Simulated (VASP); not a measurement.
Write the native input for VASP 6.6.1 that does the following.

- Task: relaxation of cell and atoms
- Functional: PBE
- Potentials or basis: VASP PAW PBE potentials, release 64 (Hf_pv, Ti_sv)
- Cutoff: 600 eV
- k mesh: 4 × 4 × 4
- Occupations: gaussian, width 0.1 eV
- Spin: no spin polarisation
- Dipole correction: no
- Further INCAR settings: ALGO = Normal; EDIFF = 1e-06; IBRION = 2; EDIFFG = -0.04; NSW = 90; ISIF = 3

The structure of Hf3Ti lies in POSCAR:

```
Hf3Ti
1.0
    4.1517584889      0.0000000000      0.0000000000
    0.0000000000      4.1517584889      0.0000000000
    0.0000000000      0.0000000000      4.1517584889
Hf Ti
3 1
Direct
    0.0000000000      0.5000000000      0.5000000000
    0.5000000000      0.0000000000      0.5000000000
    0.5000000000      0.5000000000      0.0000000000
    0.0000000000      0.0000000000      0.0000000000
```

One way to write it, as run:

INCAR

```
SYSTEM = Hf3Ti
PREC = Accurate
ENCUT = 600
EDIFF = 1E-6
ISMEAR = 0
SIGMA = 0.1
LREAL = .False.
LASPH = .True.
NELM = 100
ALGO = Normal
ISIF = 3
LWAVE = .False.
LCHARG = .False.
GGA = PE
IBRION = 2
NSW = 90
EDIFFG = -0.04
```

KPOINTS

```
regular mesh
0
Gamma
  4 4 4
  0 0 0
```

Potentials or basis: VASP PAW PBE potentials, release 64 (Hf_pv, Ti_sv).

The run is started by

```console
$ cat potpaw_PBE.64/Hf_pv/POTCAR potpaw_PBE.64/Ti_sv/POTCAR > POTCAR
$ mpirun -np 1 vasp_std > vasp.out
```

It gave:

```json
{
 "Relaxed volume": "21.27 Å³/atom",
 "Relaxed cell": "a = 4.398 Å, b = 4.398 Å, c = 4.398 Å, α = 90.00°, β = 90.00°, γ = 90.00°",
 "Space group after relaxing (to 0.1 Å)": "Pm-3m (No. 221)",
 "Energy gained by relaxing": "217.9 meV/atom",
 "Ionic steps": "4",
 "Pressure after relaxing": "-0.1 GPa",
 "Band gap on the k mesh": "zero (bands 21 and 22 overlap by 1.51 eV)"
}
```

Caveat: the k points lie up to 0.36 Å⁻¹ apart in the final cell, too coarse for converged energies and pressures of a metal; the volume moved by over 15 % at a fixed basis, so the end points are rough; spin-orbit coupling is left out, which moves the levels of the heavy elements.

Wall time 2.5 min on 1 thread of AMD EPYC 9R14 (Zen 4), with other jobs on the host, peak memory 0.19 GiB.

Refining the calculation:

There is a warning in the output of the VASP run above:

```
Your highest band is occupied at some k-points! Unless you are
performing a calculation for an insulator or semiconductor, without
unoccupied bands, you have included TOO FEW BANDS!! Please increase
the parameter NBANDS in file INCAR to ensure that the highest band
is unoccupied at all k-points. It is always recommended to include
a few unoccupied bands to accelerate the convergence of
molecular-dynamics runs (even for insulators or semiconductors),
since the presence of unoccupied bands improves wavefunction
prediction and helps to suppress 'band-crossings'.
```

With 25 bands the highest one wasn't always empty. A run without an empty band can't tell whether further states should be occupied, and if they should, its results are off.

So the calculation was run again with this line in the INCAR, and nothing else changed:

```
NBANDS = 35
```

The warning no longer appears.

|  | first run | second run |
| --- | --- | --- |
| relaxed volume per atom (Å³) | 21.27 | 21.27 |
| relaxed length of the first cell vector (Å) | 4.398 | 4.398 |

Here the values hardly move, which could only be known by checking.

Both runs used VASP 6.6.1, the later one in a build with local bug fixes. The second took 110 s on one core of an Intel Xeon 6975P-C, on a shared host.
